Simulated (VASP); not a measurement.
# Lattice vibrations of ZnGeAs2, part 2 of 2

Aim: the phonon dispersion and thermal properties of ZnGeAs2. The start is a cell from a database of measured crystal structures.

VASP 6.6.1; PBEsol; plane waves and PAW (As, Ge, Zn).

So far. Step 2 (Relax the host): The run ended after 8 ionic steps, 0.173 eV below its first step, once forces and stress met EDIFFG = -0.02. The relaxed cell has a = 5.665, c = 11.213 Å (conventional setting).

The database entry behind the starting cell differs from later determinations by our own check (old inner coordinate), so it need not match the best structure at ambient conditions.

### 3. Tight relaxation

Force constants are second derivatives, so residual forces and stress must first be far smaller than in an ordinary relaxation. Smearing, mesh and cutoff differ from the relaxation before, which can move the cell too.

INCAR

```
SYSTEM = ZnGeAs2
PREC = Accurate
ENCUT = 350
EDIFF = 1E-08
NELM = 120
ISMEAR = 1
SIGMA = 0.2
LREAL = .FALSE.
ALGO = Fast
GGA = PS
NBANDS = 34
LORBIT = 11
LWAVE = .FALSE.
LCHARG = .FALSE.
KPAR = 4
IBRION = 1
NSW = 30
ISIF = 3
EDIFFG = -0.002
POTIM = 0.4
```

POSCAR

```
ZnGeAs2
1.0
   -2.8323272587      2.8323272587      5.6062997089
    2.8323272587     -2.8323272587      5.6062997089
    2.8323272587      2.8323272587     -5.6062997089
As Ge Zn
4 2 2
Direct
    0.1227707442      0.6250000000      0.9977707442
    0.8750000000      0.8772292558      0.5022292558
    0.6272292558      0.1250000000      0.0022292558
    0.3750000000      0.3727707442      0.4977707442
    0.2500000000      0.7500000000      0.5000000000
    0.5000000000      0.5000000000      0.0000000000
    0.7500000000      0.2500000000      0.5000000000
    0.0000000000      0.0000000000      0.0000000000
```

KPOINTS

```
Automatic mesh
0
Gamma
8 8 8
0 0 0
```

PAW data sets: As, Ge and Zn (PBE family, release 64).

On the command line:

```console
> mpirun -np 4 vasp_std
```

The program printed:

```text
[banner, memory and clock lines left out]
running    4 mpi-ranks, on    1 nodes
 distrk:  each k-point on    1 cores,    4 groups
 distr:  one band on    1 cores,    1 groups

 POSCAR found type information on POSCAR AsGeZn
 POSCAR found :  3 types and       8 ions
 [... a notice as in an earlier step ...]

 LDA part: xc-table for (Slater+PW92), standard interpolation
 POSCAR, INCAR and KPOINTS ok, starting setup
 FFT: planning ... GRIDC
 FFT: planning ... GRID_SOFT
 FFT: planning ... GRID
 WAVECAR not read
 entering main loop
       N       E                     dE             d eps       ncg     rms          rms(c)
DAV:   1     0.261290248059E+03    0.26129E+03   -0.17648E+04  4012   0.112E+03
DAV:   2    -0.101628638778E+02   -0.27145E+03   -0.26215E+03  4436   0.268E+02
DAV:   3    -0.347642956250E+02   -0.24601E+02   -0.24377E+02  4876   0.882E+01
DAV:   4    -0.352748749238E+02   -0.51058E+00   -0.50914E+00  4744   0.129E+01
DAV:   5    -0.352808487589E+02   -0.59738E-02   -0.59690E-02  4940   0.133E+00    0.756E+00
RMM:   6    -0.345410964565E+02    0.73975E+00   -0.29878E+00  4012   0.116E+01    0.567E+00
RMM:   7    -0.344279100152E+02    0.11319E+00   -0.58929E-01  4020   0.543E+00    0.220E+00
RMM:   8    -0.344147143851E+02    0.13196E-01   -0.22589E-01  4016   0.208E+00    0.612E-01
RMM:   9    -0.344124759781E+02    0.22384E-02   -0.36910E-02  4023   0.147E+00    0.320E-01
RMM:  10    -0.344122096926E+02    0.26629E-03   -0.73503E-03  4062   0.596E-01    0.815E-02
RMM:  11    -0.344123502206E+02   -0.14053E-03   -0.14379E-03  4131   0.188E-01    0.226E-02
RMM:  12    -0.344123671065E+02   -0.16886E-04   -0.33841E-04  4097   0.850E-02    0.370E-02
RMM:  13    -0.344123727030E+02   -0.55965E-05   -0.88110E-05  4205   0.473E-02    0.655E-03
RMM:  14    -0.344123720125E+02    0.69049E-06   -0.19875E-05  4012   0.243E-02    0.406E-03
RMM:  15    -0.344123720458E+02   -0.33266E-07   -0.43543E-06  4051   0.117E-02    0.228E-03
RMM:  16    -0.344123720561E+02   -0.10334E-07   -0.12737E-06  4206   0.534E-03    0.124E-03
RMM:  17    -0.344123720418E+02    0.14243E-07   -0.29034E-07  4043   0.343E-03    0.104E-03
RMM:  18    -0.344123720796E+02   -0.37737E-07   -0.10296E-07  3553   0.207E-03    0.283E-04
RMM:  19    -0.344123720854E+02   -0.58035E-08   -0.27796E-08  2890   0.747E-04
   1 F= -.34412372E+02 E0= -.34413006E+02  d E =-.344124E+02
 BRION: g(F)=  0.144E-06 g(S)=  0.257E-04
 bond charge predicted
       N       E                     dE             d eps       ncg     rms          rms(c)
DAV:   1    -0.344125313925E+02   -0.15931E-03   -0.21108E-03  5348   0.627E-01    0.858E-02
RMM:   2    -0.344124053825E+02    0.12601E-03   -0.59479E-04  4012   0.216E-01    0.317E-02
RMM:   3    -0.344123890133E+02    0.16369E-04   -0.26507E-05  4012   0.326E-02    0.163E-02
RMM:   4    -0.344123821924E+02    0.68209E-05   -0.18906E-05  4024   0.204E-02    0.511E-03
RMM:   5    -0.344123821707E+02    0.21650E-07   -0.24683E-06  4041   0.108E-02    0.270E-03
RMM:   6    -0.344123822231E+02   -0.52319E-07   -0.12805E-06  4012   0.476E-03    0.189E-03
RMM:   7    -0.344123820293E+02    0.19370E-06   -0.28628E-07  4012   0.314E-03    0.310E-04
RMM:   8    -0.344123820641E+02   -0.34732E-07   -0.11293E-07  3523   0.111E-03    0.473E-04
RMM:   9    -0.344123820775E+02   -0.13462E-07   -0.16651E-08  2610   0.643E-04    0.224E-04
RMM:  10    -0.344123820778E+02   -0.25830E-09   -0.57941E-09  2449   0.448E-04
   2 F= -.34412382E+02 E0= -.34413017E+02  d E =-.999242E-05
 BRION: g(F)=  0.260E-06 g(S)=  0.208E-06 retain N=  1 mean eig= 0.95
 eig:   0.954
 reached required accuracy - stopping structural energy minimisation
```

Run time: 4.2 min. Hardware: 4 MPI ranks of AMD EPYC 7R43, shared host; peak memory 1.5 GiB.

Parts of OUTCAR (step 3):

```text
  LATTYP: Found a body centered tetragonal cell.
 ALAT       =     5.6646545174
 C/A-ratio  =     1.9793968694

 Found     59 irreducible k-points:

   k-points           NKPTS =     59   k-points in BZ     NKDIM =     59   number of bands    NBANDS=     34

   ENCUT  =  350.0 eV  25.72 Ry    5.07 a.u.  10.51 10.51 10.51*2*pi/ulx,y,z

   NELECT =      52.0000    total number of electrons

 E-fermi :   3.1600

 k-point     1 :       0.0000    0.0000    0.0000
  band No.  band energies     occupation
    ...
     22       0.5273      2.00000
     23       0.5273      2.00000
     24       3.0872      1.57284
     25       3.0872      1.57284
     26       3.1630      0.97444
     27       3.2846      0.13957
     28       4.2632     -0.00000
     29       4.4618     -0.00000
     30       6.0208     -0.00000
     31       6.0208     -0.00000
    ...

 k-point     2 :       0.1250    0.0000    0.0000
  band No.  band energies     occupation
    ...
     22       0.4959      2.00000
     23       0.5659      2.00000
     24       1.9662      2.00000
     25       2.8234      2.03858
     26       3.0261      1.89728
     27       4.2118     -0.00000
     28       4.5448     -0.00000
     29       4.7570     -0.00000
     30       5.8606     -0.00000
     31       6.0546     -0.00000
    ...

  Total       -0.0046071     -0.0046071     -0.0008437      0.0000000      0.0000000      0.0000000
  in kB       -0.0410062     -0.0410062     -0.0075091      0.0000000      0.0000000      0.0000000
  external PRESSURE =      -0.0298405 kB  Pullay stress =       0.0000000 kB

  energy-cutoff  :      350.00
  volume of cell :      180.01
      direct lattice vectors                 reciprocal lattice vectors
    -2.832879904  2.832879904  5.607526890     0.000000000  0.176498834  0.089165868
     2.832879904 -2.832879904  5.607526890     0.176498834  0.000000000  0.089165868
     2.832879904  2.832879904 -5.607526890     0.176498834  0.176498834  0.000000000

 POSITION                                       TOTAL-FORCE (eV/Angst)
 -----------------------------------------------------------------------------------
      4.24932      1.40385     -1.40188         0.000000      0.001297     -0.000000
      1.42903      1.41644      7.00941        -0.001297      0.000000      0.000000
     -1.41644      1.42903      4.20565        -0.000000     -0.001297      0.000000
      1.40385      1.41644      1.40188         0.001297      0.000000     -0.000000
      2.83288      0.00000      2.80376         0.000000      0.000000     -0.000000
     -0.00000     -0.00000      5.60753         0.000000      0.000000      0.000000
      0.00000      2.83288      2.80376        -0.000000      0.000000      0.000000
     -0.00000      0.00000      0.00000         0.000000      0.000000      0.000000
 -----------------------------------------------------------------------------------
    total drift:                                0.000003      0.000003     -0.000013

  FREE ENERGIE OF THE ION-ELECTRON SYSTEM (eV)
  ---------------------------------------------------
  free  energy   TOTEN  =       -34.4123820778 eV

  energy  without entropy=      -34.4142863110  energy(sigma->0) =      -34.41301682

 total charge
# of ion       s       p       d       tot
------------------------------------------
    1        1.229   1.542   0.036   2.807
    2        1.229   1.542   0.036   2.807
    3        1.229   1.542   0.036   2.807
    4        1.229   1.542   0.036   2.807
    5        1.132   1.161   0.085   2.377
    6        1.132   1.161   0.085   2.377
    7        0.591   0.521   9.741  10.853
    8        0.591   0.521   9.741  10.853
--------------------------------------------------
tot          8.360   9.532  19.795  37.688

[... 4 parts as in an earlier step ...]

[... 7 further parts left out ...]
```

Little changed from the start: no atom moved by 0.005 Å and no cell edge by 0.1 %.

This step gave:

* electronic cycles: 29
* free energy (TOTEN): -34.41 eV
* energy at zero smearing: -34.41 eV
* Fermi energy: 3.16 eV
* pressure: -0.002984 GPa
* labelled metallic, from the levels on this mesh: yes

The run ended after 2 ionic steps, 0.000 eV below its first step, once forces and stress met EDIFFG = -0.002.

Semilocal functionals make gaps too small and can close small ones, so a metal at this level may be a semiconductor in fact.

### 4. Force constants in the supercell

System of this step: ZnGeAs2. It takes space group I-42d (No. 122, tetragonal). The conventional cell has a = 5.666 Å, b = 5.666 Å, c = 11.215 Å, α = 90.00°, β = 90.00°, γ = 90.00°. Nearest to As lie 2 Zn at 2.44 Å and 2 Ge at 2.45 Å. Ge has 4 As at 2.45 Å nearest. Nearest to Zn lie 4 As at 2.44 Å. Farther neighbours are not listed.

Each independent atom is moved by 0.015 Å both ways; the forces give the force constants out to half the supercell.

INCAR

```
SYSTEM = ZnGeAs2
PREC = Accurate
ENCUT = 350
EDIFF = 1E-07
NELM = 120
ISMEAR = 1
SIGMA = 0.2
LREAL = .FALSE.
ALGO = Fast
GGA = PS
LWAVE = .FALSE.
LCHARG = .FALSE.
KPAR = 4
IBRION = 6
NSW = 1
NFREE = 2
POTIM = 0.015
ISIF = 0
ADDGRID = .TRUE.
```

POSCAR

```
ZnGeAs2
1.0
    0.0000000000      0.0000000000     11.2150537798
    5.6657598078     -5.6657598078      0.0000000000
    5.6657598078      5.6657598078    -11.2150537798
As Ge Zn
16 8 8
Direct
    0.3738886666      0.2511113334      0.4988886666
    0.3738886666      0.2511113334      0.9988886666
    0.8738886666      0.7511113334      0.4988886666
    0.8738886666      0.7511113334      0.9988886666
    0.8761113334      0.0011113334      0.2511113334
    0.8761113334      0.0011113334      0.7511113334
    0.3761113334      0.5011113334      0.2511113334
    0.3761113334      0.5011113334      0.7511113334
    0.3761113334      0.7488886666      0.0011113334
    0.3761113334      0.7488886666      0.5011113334
    0.8761113334      0.2488886666      0.0011113334
    0.8761113334      0.2488886666      0.5011113334
    0.3738886666      0.9988886666      0.2488886666
    0.3738886666      0.9988886666      0.7488886666
    0.8738886666      0.4988886666      0.2488886666
    0.8738886666      0.4988886666      0.7488886666
    0.5000000000      0.2500000000      0.2500000000
    0.5000000000      0.2500000000      0.7500000000
    0.0000000000      0.7500000000      0.2500000000
    0.0000000000      0.7500000000      0.7500000000
    0.5000000000      0.0000000000      0.0000000000
    0.5000000000      0.0000000000      0.5000000000
    0.0000000000      0.5000000000      0.0000000000
    0.0000000000      0.5000000000      0.5000000000
    0.5000000000      0.7500000000      0.2500000000
    0.5000000000      0.7500000000      0.7500000000
    0.0000000000      0.2500000000      0.2500000000
    0.0000000000      0.2500000000      0.7500000000
    0.0000000000      0.0000000000      0.0000000000
    0.0000000000      0.0000000000      0.5000000000
    0.5000000000      0.5000000000      0.0000000000
    0.5000000000      0.5000000000      0.5000000000
```

KPOINTS

```
Automatic mesh
0
Gamma
5 5 5
0 0 0
```

On the command line:

```console
> mpirun -np 4 vasp_std
```

The program printed:

```text
[banner, memory and clock lines left out]
running    4 mpi-ranks, on    1 nodes
[...]
|                                                                             |
|               ----> ADVICE to this user running VASP <----                  |
|                                                                             |
|     You have a (more or less) 'large supercell' and for larger cells it     |
|     might be more efficient to use real-space projection operators.         |
|     Therefore, try LREAL= Auto in the INCAR file.                           |
|     Mind: For very accurate calculation, you might also keep the            |
|     reciprocal projection scheme (i.e. LREAL=.FALSE.).                      |
|                                                                             |

 [... a notice as in an earlier step ...]

 LDA part: xc-table for (Slater+PW92), standard interpolation
 POSCAR, INCAR and KPOINTS ok, starting setup
[...]
entering main loop
       N       E                     dE             d eps       ncg     rms          rms(c)
DAV:   1     0.120671792720E+04    0.12067E+04   -0.68181E+04  4464   0.123E+03
DAV:   2     0.253249914832E+02   -0.11814E+04   -0.11251E+04  4728   0.307E+02
DAV:   3    -0.134234008119E+03   -0.15956E+03   -0.15585E+03  5148   0.119E+02
DAV:   4    -0.140948293385E+03   -0.67143E+01   -0.66314E+01  5112   0.238E+01
[...]
RMM:  16    -0.137642969615E+03    0.37097E-06   -0.77092E-06  4858   0.648E-03    0.308E-03
RMM:  17    -0.137642969465E+03    0.14984E-06   -0.20804E-06  4416   0.496E-03    0.374E-03
RMM:  18    -0.137642969491E+03   -0.26099E-07   -0.87360E-07  3803   0.348E-03
   1 F= -.13764297E+03 E0= -.13764576E+03  d E =0.837632E-02
[... from here on, the cycles between the ionic steps are left out ...]
   2 F= -.13764181E+03 E0= -.13764460E+03  d E =0.837580E-02
   3 F= -.13764181E+03 E0= -.13764460E+03  d E =0.837580E-02
   4 F= -.13764184E+03 E0= -.13764463E+03  d E =0.838756E-02
   5 F= -.13764176E+03 E0= -.13764455E+03  d E =0.836438E-02
   6 F= -.13764181E+03 E0= -.13764461E+03  d E =0.837568E-02
   7 F= -.13764181E+03 E0= -.13764460E+03  d E =0.837569E-02
 Finite differences progress:
  Degree of freedom:   3/  7
  Displacement:        2/  2
  Total:               6/ 14
[...]
N       E                     dE             d eps       ncg     rms          rms(c)
DAV:   1    -0.137640779986E+03    0.10329E-02   -0.15608E-01 15904   0.837E-01    0.106E-01
RMM:   2    -0.137641537647E+03   -0.75766E-03   -0.89112E-03 15624   0.240E-01    0.481E-02
RMM:   3    -0.137641644421E+03   -0.10677E-03   -0.12892E-03 15973   0.927E-02    0.217E-02
RMM:   4    -0.137641662835E+03   -0.18413E-04   -0.25306E-04 16857   0.456E-02    0.112E-02
RMM:   5    -0.137641665460E+03   -0.26253E-05   -0.50131E-05 16486   0.205E-02    0.491E-03
RMM:   6    -0.137641666250E+03   -0.78999E-06   -0.11162E-05 16742   0.797E-03    0.271E-03
RMM:   7    -0.137641666391E+03   -0.14128E-06   -0.21018E-06 15123   0.391E-03    0.193E-03
 hard stop encountered!  aborting job ...
|                                                                             |
|           W    W    AA    RRRRR   N    N  II  N    N   GGGG   !!!           |
|           W    W   A  A   R    R  NN   N  II  NN   N  G    G  !!!           |
|           W    W  A    A  R    R  N N  N  II  N N  N  G       !!!           |
|           W WW W  AAAAAA  RRRRR   N  N N  II  N  N N  G  GGG   !            |
|           WW  WW  A    A  R   R   N   NN  II  N   NN  G    G                |
|           W    W  A    A  R    R  N    N  II  N    N   GGGG   !!!           |
|                                                                             |
|     The electronic self-consistency was not achieved in the given           |
|     number of steps (NELM). The forces and other quantities evaluated       |
|     might not be reliable so examine the results carefully. If you find     |
|     spurious results, we suggest increasing NELM, if you were close to      |
|     convergence or switching to a different ALGO or adjusting the           |
|     density mixing parameters otherwise.                                    |
|                                                                             |

 soft stop encountered!  aborting job ...
```

The job ended after 3.1 h (4 MPI ranks).

The run was stopped at its time limit, so it gives no result of its own.

### 5. Outcome

| Item | Value |
| --- | --- |
| result | none |

In words: The session ends without its result: «force constants in the supercell» met its time limit.

### A fault in the set-up: a metal's smearing on a cell with a gap

The input of the relaxation in step 3 has Methfessel-Paxton smearing (ISMEAR = 1) with a width of 0.2 eV, which is meant for metals. Its occupations overshoot, going below zero and above one, so in a cell with a gap it can move charge between the band edges and put the Fermi level inside a band. That happened here, so the run was taken for a metal, although its levels hold a gap.

The rerun has a narrow Gaussian smearing. Changes to INCAR:

```diff
-ISMEAR = 1
+ISMEAR = 0
-SIGMA = 0.2
+SIGMA = 0.01
```

Started by `mpirun -np 4 vasp_std`, it ends with:

```text
RMM:   8    -0.344129816892E+02   -0.35277E-07   -0.11218E-07  3531   0.110E-03    0.466E-04
RMM:   9    -0.344129817037E+02   -0.14499E-07   -0.16359E-08  2611   0.639E-04    0.219E-04
RMM:  10    -0.344129817034E+02    0.27831E-09   -0.56874E-09  2454   0.446E-04
   2 F= -.34412982E+02 E0= -.34412982E+02  d E =-.108366E-04
 BRION: g(F)=  0.342E-06 g(S)=  0.527E-06 retain N=  1 mean eig= 1.01
 eig:   1.006
 reached required accuracy - stopping structural energy minimisation
```

The runs of the test:

| run | ISMEAR | SIGMA (eV) | energy (eV) | gap (eV) | volume (Å³/atom) | wall time |
| --- | --- | --- | --- | --- | --- | --- |
| first run | 1 | 0.2 | -34.4130 | 0.000 | 22.501 | 4.2 min |
| test | 0 | 0.02 | -34.4130 | 0.122 | 22.501 | 2.3 min |
| rerun | 0 | 0.01 | -34.4130 | 0.122 | 22.501 | 2.3 min |

The last two rows agree within 0.0001 eV and 0.001 Å³/atom, so these results are converged in this setting to about that. The first run was on 4 MPI ranks of AMD EPYC 7R43 (Zen 3), shared host. The new runs used another build of VASP 6.6.1, on 4 MPI ranks of AMD EPYC (Zen 4) in a virtual machine, shared host.

So the cell isn't a metal: with the narrow smearing the Fermi level lies in a gap of 0.122 eV. The new values replace the first ones. The other numbers above are still those of the first settings.

[Lines on the potential files, build, host, timing and source positions are cut from VASP's logs without a mark.]

[Logs are printed without paths, hosts, clocks, repeated set-up lines and the standing remarks that a program may print on its own settings, such as how far it seeks lower states.]

[Hosts, paths, dates, database ids (printed as entryN), source tags and the programs' standing remarks are cut or masked in the printed files.]

[Runs that stopped without an error message from VASP are left out.]
